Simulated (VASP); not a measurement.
# Mg9O8 (a cell with a defect) in VASP: notebook

Runs on Mg9O8 (a cell with a defect). Level: PBE. Tasks: single point.

All numbers are computed with VASP 6.6.1; they aren't measurements. Logs are shortened: lines on timing, memory, paths and dates and some standing lists are left out, and cuts for length are marked.

**1. The cell of the first run**

The cell holds a defect, 17 atoms: a = 5.694 Å, b = 5.694 Å, c = 5.694 Å, α = 60.00°, β = 60.00°, γ = 60.00°.

**2. Single point, PBE**

File INCAR:

```
PREC     = Accurate       # precision mode
ENCUT    = 520            # plane-wave cutoff, eV
EDIFF    = 1E-6           # SCF threshold, eV
ISMEAR   = 0              # smearing method
SIGMA    = 0.05           # smearing width, eV
LREAL    = Auto         
LASPH    = T              # aspherical terms in the spheres
NELM     = 120            # most SCF steps
ALGO     = Normal         # electronic algorithm
ISIF     = 2              # what is computed and relaxed
LWAVE    = F              # write WAVECAR
LCHARG   = F              # write CHGCAR
GGA      = PE             # functional
NBANDS   = 83             # bands
GGA_COMPAT= F
```

File KPOINTS:

```
Automatic mesh
0
Gamma
  2 2 2
```

File POSCAR:

```
Mg9O8
1.0
    0.0000000000      4.0260000000      4.0260000000
    4.0260000000      0.0000000000      4.0260000000
    4.0260000000      4.0260000000      0.0000000000
Mg O
9 8
Direct
   -0.0051736215     -0.0063646299      0.0183735718
   -0.0034737953     -0.0195470691      0.5310761302
    0.0278309737      0.4764072280      0.0205125435
   -0.0088782911      0.4915832091      0.5290345256
    0.4734108296      0.0225347740      0.0328827620
    0.4940869349     -0.0192496274      0.5311795827
    0.4774343020      0.4764812469      0.0203240189
    0.5884371585      0.5889451068      0.2358410333
    0.4581510184      0.4274562842      0.6580380030
    0.2351058122      0.2355427223      0.2965012419
    0.2286418281      0.2214612519      0.7899863388
    0.2188528316      0.7618575509      0.2535132886
    0.2307486339      0.7516356185      0.7891721311
    0.7617169647      0.2146742424      0.2645348982
    0.7621240686      0.2217922255      0.7894976403
    0.7677619225      0.7611595877      0.2543175609
    0.7324749131      0.7296487829      0.8076616990
```

Potentials or basis: VASP PAW PBE potentials, release 64 (Mg_sv, O).

Launch:

```console
$ cat potpaw_PBE.64/Mg_sv/POTCAR potpaw_PBE.64/O/POTCAR > POTCAR
$ mpirun -np 1 vasp_std > vasp.out
```

OUTCAR:

```text
PREC = Accurate
   ENCUT = 520
   EDIFF = 1E-6
   ISMEAR = 0
   LREAL = Auto
   LASPH = T
   NELM = 120
   ISIF = 2
   GGA = PE

 ion  position               nearest neighbor table
   1  0.995  0.994  0.018-  12 1.85  16 1.85  15 1.86  11 1.86  14 1.88  13 1.90
   2  0.997  0.980  0.531-  13 1.99  10 1.99  12 2.01  15 2.01  14 2.02  17 2.08
   3  0.028  0.476  0.021-  13 1.94  10 1.96  11 1.97  17 2.06   8 2.07  16 2.09   9 2.28
   4  0.991  0.492  0.529-  10 1.97  11 2.01  15 2.01  16 2.01  12 2.01  17 2.08
   5  0.473  0.023  0.033-  10 1.92  11 1.98  15 1.98   8 2.04  12 2.09  16 2.09  17 2.09   9 2.22

   6  0.494  0.981  0.531-  13 1.99  10 1.99  16 2.01  11 2.01  14 2.02  17 2.08
   7  0.477  0.476  0.020-  13 1.94  10 1.96  15 1.97  17 2.06   8 2.07  12 2.09   9 2.28
   8  0.588  0.589  0.236-  12 1.80  16 1.80  14 1.80   9 1.97  17 1.99   5 2.04   7 2.07   3 2.07

   9  0.458  0.427  0.658-  11 1.82  15 1.82  13 1.91   8 1.97   5 2.22   3 2.28   7 2.28
  10  0.235  0.236  0.297-   5 1.92   3 1.96   7 1.96   4 1.97   6 1.99   2 1.99
  11  0.229  0.221  0.790-   9 1.82   1 1.86   3 1.97   5 1.98   4 2.01   6 2.01
  12  0.219  0.762  0.254-   8 1.80   1 1.85   2 2.01   4 2.01   5 2.09   7 2.09
  13  0.231  0.752  0.789-   1 1.90   9 1.91   7 1.94   3 1.94   2 1.99   6 1.99
  14  0.762  0.215  0.265-   8 1.80   1 1.88   2 2.02   6 2.02
  15  0.762  0.222  0.789-   9 1.82   1 1.86   7 1.97   5 1.98   4 2.01   2 2.01
  16  0.768  0.761  0.254-   8 1.80   1 1.85   6 2.01   4 2.01   5 2.09   3 2.09
  17  0.732  0.730  0.808-   8 1.99   3 2.06   7 2.06   6 2.08   2 2.08   4 2.08   5 2.09

  LATTYP: Found a face centered cubic cell.
 ALAT       =     8.0520000000

  Lattice vectors:

 A1 = (   0.0000000000,   4.0260000000,   4.0260000000)
 A2 = (   4.0260000000,   0.0000000000,   4.0260000000)
 A3 = (   4.0260000000,   4.0260000000,   0.0000000000)

Analysis of symmetry for initial positions (statically):
=====================================================================
 Subroutine PRICEL returns:
 Original cell was already a primitive cell.

 Routine SETGRP: Setting up the symmetry group for a
 face centered cubic supercell.

 Subroutine GETGRP returns: Found  1 space group operations
 (whereof  1 operations were pure point group operations)
 out of a pool of 48 trial point group operations.

The static configuration has the point symmetry C_1 .

Analysis of symmetry for dynamics (positions and initial velocities):
=====================================================================
 Subroutine PRICEL returns:
 Original cell was already a primitive cell.

 Routine SETGRP: Setting up the symmetry group for a
 face centered cubic supercell.

 Subroutine GETGRP returns: Found  1 space group operations
 (whereof  1 operations were pure point group operations)
 out of a pool of 48 trial point group operations.

The dynamic configuration has the point symmetry C_1 .

 Subroutine INISYM returns: Found  1 space group operations
 (whereof  1 operations are pure point group operations),
 and found     1 'primitive' translations

----------------------------------------------------------------------------------------

                                     Primitive cell

  volume of cell :     130.5123

  direct lattice vectors                    reciprocal lattice vectors
     0.000000000  4.026000000  4.026000000    -0.124192747  0.124192747  0.124192747
     4.026000000  0.000000000  4.026000000     0.124192747 -0.124192747  0.124192747
     4.026000000  4.026000000  0.000000000     0.124192747  0.124192747 -0.124192747

  length of vectors
     5.693623802  5.693623802  5.693623802     0.215108148  0.215108148  0.215108148

  position of ions in fractional coordinates (direct lattice)
     0.994826379  0.993635370  0.018373572
     0.996526205  0.980452931  0.531076130
     0.027830974  0.476407228  0.020512543
     0.991121709  0.491583209  0.529034526
     0.473410830  0.022534774  0.032882762
     0.494086935  0.980750373  0.531179583
[... 9 lines left out ...]
     0.767761923  0.761159588  0.254317561
     0.732474913  0.729648783  0.807661699

  ion indices of the primitive-cell ions
   primitive index   ion index
                 1           1
                 2           2
                 3           3
                 4           4
                 5           5
                 6           6
[... 9 lines left out ...]
                16          16
                17          17

----------------------------------------------------------------------------------------

 KPOINTS: Automatic mesh

Automatic generation of k-mesh.
 Grid dimensions read from file:
 generate k-points for:    2    2    2

 Generating k-lattice:

  Cartesian coordinates                     Fractional coordinates (reciprocal lattice)
    -0.062096374  0.062096374  0.062096374     0.500000000  0.000000000  0.000000000
     0.062096374 -0.062096374  0.062096374     0.000000000  0.500000000  0.000000000
     0.062096374  0.062096374 -0.062096374     0.000000000  0.000000000  0.500000000

  Length of vectors
     0.107554074  0.107554074  0.107554074

  Shift w.r.t. Gamma in fractional coordinates (k-lattice)
     0.000000000  0.000000000  0.000000000

 Subroutine IBZKPT returns following result:
 ===========================================

 Found      8 irreducible k-points:

 Following reciprocal coordinates:
            Coordinates               Weight
  0.000000  0.000000  0.000000      1.000000
  0.500000  0.000000  0.000000      1.000000
  0.000000  0.500000  0.000000      1.000000
  0.000000  0.000000  0.500000      1.000000
  0.500000  0.500000  0.500000      1.000000
  0.500000  0.500000  0.000000      1.000000
  0.000000  0.500000  0.500000      1.000000
  0.500000  0.000000  0.500000      1.000000
   k-points           NKPTS =      8   k-points in BZ     NKDIM =      8   number of bands    NBANDS=     83
   number of dos      NEDOS =    301   number of ions     NIONS =     17
   total plane-waves  NPLWV =  74088
   dimension x,y,z NGX =    42 NGY =   42 NGZ =   42
   dimension x,y,z NGXF=    84 NGYF=   84 NGZF=   84
   ions per type =               9   8
   NGX,Y,Z   is equivalent  to a cutoff of  12.26, 12.26, 12.26 a.u.
   NGXF,Y,Z  is equivalent  to a cutoff of  24.53, 24.53, 24.53 a.u.
 SYSTEM =  unknown system
   PREC   = accura    normal or accurate (medium, high low for compatibility)
   ISTART =      0    job   : 0-new  1-cont  2-samecut
   ICHARG =      2    charge: 1-file 2-atom 10-const
   ISPIN  =      1    spin polarized calculation?
   LNONCOLLINEAR =      F non collinear calculations
   LSORBIT =      F    spin-orbit coupling
   LASPH  =      T    aspherical Exc in radial PAW
   ENCUT  =  520.0 eV  38.22 Ry    6.18 a.u.  10.59 10.59 10.59*2*pi/ulx,y,z
   NELM   =    120;   NELMIN=  2; NELMDL= -5     # of ELM steps
   EDIFF  = 0.1E-05   stopping-criterion for ELM
   LREAL  =      T    real-space projection
   EDIFFG = 0.1E-04   stopping-criterion for IOM
   NSW    =      0    number of steps for IOM
   IBRION =     -1    ionic relax: 0-MD 1-quasi-New 2-CG
   NFREE  =      0    steps in history (QN), initial steepest desc. (CG)
   ISIF   =      2    stress and relaxation
   ISYM   =      2    0-nonsym 1-usesym 2-fastsym
   POTIM  = 0.5000    time-step for ionic-motion
   TEBEG  =    0.0;   TEEND  =   0.0 temperature during run
   PSTRESS=    0.0 pullay stress
   NELECT =     138.0000    total number of electrons
   NUPDOWN=      -1.0000    fix difference up-down
   EMIN   =  10.00;   EMAX   =-10.00  energy-range for DOS
   EFERMI =   0.00;   METHOD = LEGACY
   ISMEAR =     0;   SIGMA  =   0.05  broadening in eV -4-tet -1-fermi 0-gaus
   EFERMI_NEDOS =   21; number of points for ismear=-14 and -15
   IALGO  =     38    algorithm
   IMIX   =      4    mixing-type and parameters
     AMIX     =   0.40;   BMIX     =  1.00
     AMIX_MAG =   1.60;   BMIX_MAG =  1.00
  volume/ion in A,a.u.               =       7.68        51.81
  Fermi-wavevector in a.u.,A,eV,Ry     =   1.667826  3.151734 37.846561  2.781644
  Thomas-Fermi vector in A             =   2.753780
   LORBIT       =      0    0 simple, 1 ext, 2 COOP (PROOUT), +10 PAW based schemes
   GGA     = PE    functional components
   LHFCALC =     F    Hartree Fock is set to
   AEXX    =    0.0000 exact exchange contribution
   IVDW    =     0    specifies the selected vdW correction
   LEPSILON=     F    determine dielectric tensor
   LRPA    =     F    only Hartree local field effects (RPA)
 non-spin polarized calculation
 Gauss-broadening in eV      SIGMA  =   0.05
  energy-cutoff  :      520.00
  volume of cell :      130.51
 maximum number of plane-waves:      3527
   NGX = 21   NGY = 21   NGZ = 21

 number of electron     137.9999953 magnetization

 Free energy of the ion-electron system (eV)
  ---------------------------------------------------
  ext. energy  EPLUGINS =         0.00000000
  ---------------------------------------------------
  free energy    TOTEN  =       -73.95352115 eV

  energy without entropy =      -73.94391564  energy(sigma->0) =      -73.94871839

 E-fermi :  11.8976     XC(G=0): -12.5005

 val. band max:       11.8865257757   @ k =   0.0000   0.5000   0.5000
 cond. band min:      12.0690502313   @ k =   0.0000   0.5000   0.0000
 fundamental gap:      0.1825244556
 Fermi energy:        11.8975609345

 k-point     1 :       0.0000    0.0000    0.0000
  band No.  band energies     occupation
      1     -68.2250      2.00000
      2     -68.1124      2.00000
      3     -68.0610      2.00000
      4     -67.9809      2.00000
      5     -67.1536      2.00000
      6     -67.1460      2.00000
[... 73 lines left out ...]
     80      17.9953      0.00000
     81      18.1624      0.00000

 k-point     2 :       0.5000    0.0000    0.0000
  band No.  band energies     occupation
      1     -68.2214      2.00000
      2     -68.1086      2.00000
      3     -68.0712      2.00000
      4     -67.9745      2.00000
      5     -67.1494      2.00000
      6     -67.1476      2.00000
[... 73 lines left out ...]
     80      17.1300      0.00000
     81      17.4162      0.00000

 k-point     3 :       0.0000    0.5000    0.0000
  band No.  band energies     occupation
      1     -68.2174      2.00000
      2     -68.1223      2.00000
      3     -68.0599      2.00000
      4     -67.9762      2.00000
      5     -67.1490      2.00000
      6     -67.1480      2.00000
[... 73 lines left out ...]
     80      17.1839      0.00000
     81      17.3702      0.00000

 k-point     4 :       0.0000    0.0000    0.5000
  band No.  band energies     occupation
      1     -68.2216      2.00000
      2     -68.1101      2.00000
      3     -68.0599      2.00000
      4     -67.9847      2.00000
      5     -67.1520      2.00000
      6     -67.1453      2.00000
[... 73 lines left out ...]
     80      17.1648      0.00000
     81      17.2250      0.00000

 k-point     5 :       0.5000    0.5000    0.5000
  band No.  band energies     occupation
      1     -68.2213      2.00000
      2     -68.1090      2.00000
      3     -68.0709      2.00000
      4     -67.9745      2.00000
      5     -67.1503      2.00000
      6     -67.1455      2.00000
[... 73 lines left out ...]
     80      17.1346      0.00000
     81      17.4171      0.00000

 k-point     6 :       0.5000    0.5000    0.0000
  band No.  band energies     occupation
      1     -68.2191      2.00000
      2     -68.1102      2.00000
      3     -68.0705      2.00000
      4     -67.9758      2.00000
      5     -67.1496      2.00000
      6     -67.1458      2.00000
[... 73 lines left out ...]
     80      16.9121      0.00000
     81      17.1808      0.00000

 k-point     7 :       0.0000    0.5000    0.5000
  band No.  band energies     occupation
      1     -68.2186      2.00000
      2     -68.1183      2.00000
      3     -68.0603      2.00000
      4     -67.9784      2.00000
      5     -67.1484      2.00000
      6     -67.1479      2.00000
[... 73 lines left out ...]
     80      16.8753      0.00000
     81      17.2298      0.00000

 k-point     8 :       0.5000    0.0000    0.5000
  band No.  band energies     occupation
      1     -68.2192      2.00000
      2     -68.1097      2.00000
      3     -68.0710      2.00000
      4     -67.9757      2.00000
      5     -67.1488      2.00000
      6     -67.1475      2.00000
[... 73 lines left out ...]
     80      16.9064      0.00000
     81      17.1772      0.00000
 [bands above 81 left out]

------------------------ aborting loop because EDIFF is reached ----------------------------------------

  FORCE on cell =-STRESS in cart. coord.  units (eV):
  Direction    XX          YY          ZZ          XY          YZ          ZX
  --------------------------------------------------------------------------------------
  -------------------------------------------------------------------------------------
  Total       66.6453521     70.9332432     70.7821888      3.1792734     -3.9828098     -3.1749182
  in kB      818.1428553    870.7812960    868.9269418     39.0289750    -48.8932429    -38.9755111
  external PRESSURE =     852.6170310 kB  Pullay stress =       0.0000000 kB

 VOLUME and BASIS-vectors are now :
 -----------------------------------------------------------------------------
  energy-cutoff  :      520.00
  volume of cell :      130.51
      direct lattice vectors                 reciprocal lattice vectors
     0.000000000  4.026000000  4.026000000    -0.124192747  0.124192747  0.124192747
     4.026000000  0.000000000  4.026000000     0.124192747 -0.124192747  0.124192747
     4.026000000  4.026000000  0.000000000     0.124192747  0.124192747 -0.124192747

 POSITION                                       TOTAL-FORCE (eV/Angst)
 -----------------------------------------------------------------------------------
      4.07435      4.07914      8.00555        -0.123994     -0.025833      0.030013
      6.08542      6.15013      7.95932         0.043154     -0.108247     -0.041229
      2.00060      0.19463      2.03006         0.072683      0.072731     -0.183415
      4.10901      6.12015      5.96937         0.013051      0.003278     -0.004611
      0.22311      2.03834      1.99668        -0.128726     -0.012518      0.014072
      6.08703      4.12772      5.93769         0.042365      0.046252      0.108362
[... 9 lines left out ...]
      4.08831      4.11489      6.15544        -0.025289      0.009721      0.023670
      6.18921      6.20059      5.88651        -0.056033      0.012662     -0.013368
 -----------------------------------------------------------------------------------
    total drift:                                0.011171      0.012539     -0.012110

  FREE ENERGIE OF THE ION-ELECTRON SYSTEM (eV)
  ---------------------------------------------------
  free  energy   TOTEN  =       -73.9535211514 eV

  energy  without entropy=      -73.9439156374  energy(sigma->0) =      -73.94871839
```

It took 4.2 min on 1 thread of AMD EPYC 7R43 (Zen 3), shared host; peak memory 0.23 GiB.

Results:

```yaml
Free_energy: -73.9535 eV
Largest_force: 0.631 eV/Å
Band_gap_on_the_k_mesh: zero (band 69 reaches 11.89 eV, above the bottom of band 70 at 11.65 eV)
```

Forces in eV/Å, atoms in the order of the input:
```
Mg  -0.124 -0.026  0.030
Mg   0.043 -0.108 -0.041
Mg   0.073  0.073 -0.183
Mg   0.013  0.003 -0.005
Mg  -0.129 -0.013  0.014
Mg   0.042  0.046  0.108
Mg   0.069  0.178 -0.076
Mg  -0.099 -0.008  0.016
Mg   0.588 -0.156  0.168
O   -0.027  0.058 -0.056
O   -0.012  0.011  0.048
O   -0.027 -0.027 -0.014
O   -0.165  0.042 -0.045
O   -0.150 -0.040  0.037
O   -0.012 -0.056 -0.012
O   -0.025  0.010  0.024
O   -0.056  0.013 -0.013
```

Caveat: the k points lie up to 0.68 Å⁻¹ apart; the cutoff is under 1.25 times the usual one of these potentials, so pressure, stress and relaxed cells hold a basis-set (Pulay) error.

**3. Single point, PBE**

File INCAR:

```
PREC = Accurate
ENCUT = 520
EDIFF = 1E-6
ISMEAR = 0
SIGMA = 0.05
LREAL = Auto
LASPH = True
NELM = 120
ALGO = Normal
ISIF = 2
LWAVE = False
LCHARG = True
GGA = PE
LELF = True
LVHAR = True
NBANDS = 83
GGA_COMPAT = False
```

KPOINTS is that of step 2.

File POSCAR:

```
Mg9O8
1.0
    0.0000000000      4.0260000000      4.0260000000
    4.0260000000      0.0000000000      4.0260000000
    4.0260000000      4.0260000000      0.0000000000
Mg O
9 8
Direct
   -0.0003570541     -0.0015885494     -0.0085304272
   -0.0073128415     -0.0085483110      0.4898759314
   -0.0352244163      0.5114526826      0.0105085693
   -0.0006161202      0.4926829359      0.4977105067
    0.5127677596     -0.0364443616      0.0104470939
    0.4938277447     -0.0018573025      0.4977378291
    0.5423948087      0.5411571038      0.0397000745
    0.5127408097      0.5114444858      0.4622703676
    0.4013622702      0.4001501490      0.8985940139
    0.2236995777      0.2225239692      0.2683709637
    0.2570629657      0.2557954545      0.7547716095
    0.2316295330      0.7592259066      0.2581300298
    0.2231698957      0.7695750124      0.7211015897
    0.7604379036      0.2303474913      0.2581430700
    0.7708012916      0.2219731744      0.7210829608
    0.7535326627      0.7523048932      0.2512964481
    0.7607060358      0.7594809985      0.7294516890
```

Potentials or basis: VASP PAW PBE potentials, release 64 (Mg_sv, O).

Launch:

```console
$ cat potpaw_PBE.64/Mg_sv/POTCAR potpaw_PBE.64/O/POTCAR > POTCAR
$ mpirun -np 1 vasp_std > vasp.out
```

It took 86 s on 1 thread of Intel Xeon 6975P-C (Granite Rapids), shared host; peak memory 0.27 GiB.

The run converged. Its results:

```yaml
Free_energy: -74.0050 eV
Largest_force: 0.043 eV/Å
Band_gap_on_the_k_mesh: zero (band 69 reaches 11.82 eV, above the bottom of band 70 at 11.65 eV)
```

Forces on the atoms (eV/Å):
```
Mg  -0.006 -0.006  0.019
Mg   0.000  0.001  0.002
Mg  -0.016  0.018  0.019
Mg  -0.008  0.018 -0.005
Mg   0.021 -0.018  0.016
Mg   0.015 -0.005 -0.001
Mg   0.006  0.007  0.004
Mg   0.024  0.019 -0.021
Mg  -0.026 -0.026 -0.020
O    0.008  0.010 -0.024
O   -0.003 -0.007 -0.008
O    0.016  0.001 -0.004
O    0.008 -0.022  0.006
O    0.000  0.019 -0.002
O   -0.021  0.008  0.007
O   -0.008 -0.009 -0.009
O   -0.010 -0.006  0.021
```

Levels at points of the mesh, in eV from the Fermi level:
| k point | band 65 | band 66 | band 67 | band 68 | band 69 | band 70 | band 71 | band 72 | band 73 | band 74 |
| --- | --- | --- | --- | --- | --- | --- | --- | --- | --- | --- |
| (0.00, 0.00, 0.00) | -7.89 | -7.52 | -7.52 | -7.31 | -1.99 | -0.19 | 0.68 | 0.68 | 0.75 | 1.45 |
| (0.50, 0.00, 0.00) | -8.00 | -7.76 | -7.69 | -7.58 | -0.47 | 0.28 | 1.00 | 1.94 | 1.95 | 2.81 |
| (0.00, 0.50, 0.00) | -8.00 | -7.76 | -7.69 | -7.58 | -0.47 | 0.28 | 1.00 | 1.94 | 1.95 | 2.81 |
| (0.00, 0.00, 0.50) | -8.00 | -7.76 | -7.69 | -7.58 | -0.47 | 0.27 | 1.01 | 1.94 | 1.95 | 2.81 |
| (0.50, 0.50, 0.50) | -8.15 | -8.15 | -7.76 | -7.75 | -0.23 | 0.39 | 1.66 | 1.76 | 1.76 | 2.58 |
| (0.50, 0.50, 0.00) | -8.27 | -7.97 | -7.95 | -7.89 | -0.02 | 1.01 | 1.66 | 2.12 | 2.43 | 3.17 |
| (0.00, 0.50, 0.50) | -8.27 | -7.97 | -7.95 | -7.89 | -0.02 | 1.01 | 1.66 | 2.12 | 2.44 | 3.17 |
| (0.50, 0.00, 0.50) | -8.27 | -7.97 | -7.95 | -7.89 | -0.02 | 1.01 | 1.67 | 2.12 | 2.44 | 3.17 |

Caveat: the k points lie up to 0.68 Å⁻¹ apart; the cutoff is under 1.25 times the usual one of these potentials, so pressure, stress and relaxed cells hold a basis-set (Pulay) error.

(Continued in part 2 of 2.)

The «fundamental gap» in VASP's log is the distance between the sampled levels on either side of the Fermi energy, which even a metal has on a finite mesh.

Follow-up:

A setting needs another look in the VASP runs behind these results. With these potentials the plane-wave cutoff is too low for an accurate stress. An incomplete basis shows most in the stress, where it acts as a false pressure (Pulay stress), and so also in a relaxed cell. The usual choice for stresses is about 1.3 times the largest ENMAX.

Each run in the table below was done again with the change shown and all else as before.

| run | change | quantity | first run | second run |
| --- | --- | --- | --- | --- |
| step 3: Mg9O8, PBE, 2×2×2 mesh, Mg_sv, LELF .TRUE., LVHAR .TRUE. | ENCUT 520 → 650 | largest force on an atom, counting any that are held fixed (eV/Å) | 0.043 | 0.044 |
| step 2: Mg9O8, PBE, 2×2×2 mesh, Mg_sv | ENCUT 520 → 650 | largest force on an atom, counting any that are held fixed (eV/Å) | 0.631 | 0.630 |

The values in the table hardly move, which could only be known by checking.

All runs used VASP 6.6.1, the later ones in a build with local bug fixes that don't change this comparison. The second runs took 163 s to 295 s each on one core of an Intel Xeon, on a shared host.
